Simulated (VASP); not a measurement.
Runs of VASP 6.6.1 on HfO2. The structure is that of space group P-3m1 (No. 164), or close to it. The cells are those of the table. 

| task | level | potentials or basis | cell | cutoff (eV) | smearing | gap on the mesh (eV) | largest force (eV/Å) |
| --- | --- | --- | --- | --- | --- | --- | --- |
| single point | LDA | VASP PAW LDA potentials, release 64 (Hf_pv, O) | a = 3.232, b = 3.232, c = 29.276 Å, angles 90.0, 90.0, 120.0°, 3 atoms | 520 | gaussian 0.01 eV | (a) | 0.57 |
| relaxation of cell and atoms | PBEsol | VASP PAW PBE potentials, release 64 (Hf_pv, O) | relaxed from a = 3.252, b = 3.252, c = 29.276 Å, angles 90.0, 90.0, 120.0°, 3 atoms | 600 | fermi-dirac 0.02 eV | 4.93 | - |
| single point | PBE | VASP PAW PBE potentials, release 64 (Hf_pv, O) | a = 3.252, b = 3.252, c = 29.276 Å, angles 90.0, 90.0, 120.0°, 3 atoms | 520 | fermi-dirac 0.02 eV | 4.84 | 0.20 |
| single point | PBE | VASP PAW PBE potentials, release 64 (Hf_pv, O) | a = 3.232, b = 3.232, c = 29.276 Å, angles 90.0, 90.0, 120.0°, 3 atoms | 520 | fermi-dirac 0.02 eV | 4.94 | 0.14 |
| single point | LDA | VASP PAW LDA potentials, release 64 (Hf_pv, O) | a = 3.196, b = 3.196, c = 29.276 Å, angles 90.0, 90.0, 120.0°, 3 atoms | 520 | fermi-dirac 0.02 eV | 4.91 | 0.17 |
| single point | r2SCAN | VASP PAW PBE potentials, release 64 (Hf_pv, O) | a = 3.232, b = 3.232, c = 29.276 Å, angles 90.0, 90.0, 120.0°, 3 atoms | 520 | gaussian 0.01 eV | 5.48 | 0.22 |
| single point | r2SCAN | VASP PAW PBE potentials, release 64 (Hf_pv, O) | a = 3.232, b = 3.232, c = 29.276 Å, angles 90.0, 90.0, 120.0°, 3 atoms | 520 | fermi-dirac 0.02 eV | 5.48 | 0.22 |
| single point | PBEsol | VASP PAW PBE potentials, release 64 (Hf_pv, O) | a = 3.219, b = 3.219, c = 29.276 Å, angles 90.0, 90.0, 120.0°, 3 atoms | 520 | fermi-dirac 0.02 eV | (b) | 0.19 |

Alike in all rows: no spin polarisation; k mesh 12 × 12 × 1.

Estimate the missing entries.

(a) 4.79; (b) 4.88.

Caveats: spin-orbit coupling is left out, which moves the levels of the heavy elements; the PAW data sets were made with another functional, which shifts forces and pressure a little (at least some runs).

A k mesh can miss the band edges, and the runs leave out spin-orbit coupling on Hf.

Wall times with 3 atoms in the input: LDA single point (2 runs), 65 to 71 s each; PBE single point (2 runs), 69 s each; PBEsol single point, 71 s; r2SCAN single point (2 runs), 6.7 to 8 min each; PBEsol cell relaxation, 40 min. They ran on one MPI rank of AMD EPYC 9R45 (Zen 5). Launch command: `mpirun -np 1 vasp_std > vasp.out`. Each time covers all that its run computed. The hosts were shared with other jobs.

A second look at the settings:

A setting needs another look in one of the VASP runs behind these results (HfO2, PBEsol, 12×12×1 mesh). ISIF = 3 relaxes the whole cell, including the vector across the vacuum. That length has no physical value to relax to, so the relaxed volume means nothing, and if the vacuum shrinks the periodic images begin to interact. Only the in-plane vectors should relax.

So the calculation was run again with this line in the INCAR, all else as before:

```
LATTICE_CONSTRAINTS = .TRUE. .TRUE. .FALSE.
```

|  | first run | second run |
| --- | --- | --- |
| length of the vector across the vacuum (Å) | 7.365 | 29.276 |
| relaxed length of the first cell vector (Å) | 3.207 | 3.206 |
| relaxed length of the second cell vector (Å) | 3.207 | 3.206 |
| gap on the k mesh (eV) | 4.93 | 4.93 |

The first run's third vector and volume are artefacts of the relaxation. The in-plane vectors agree to 0.002 Å, so those stand.

Both runs used VASP 6.6.1, the later one in a build with local bug fixes that don't change this comparison. The second took 5.0 min on one core of an Intel Xeon 6975P-C, on a shared host.
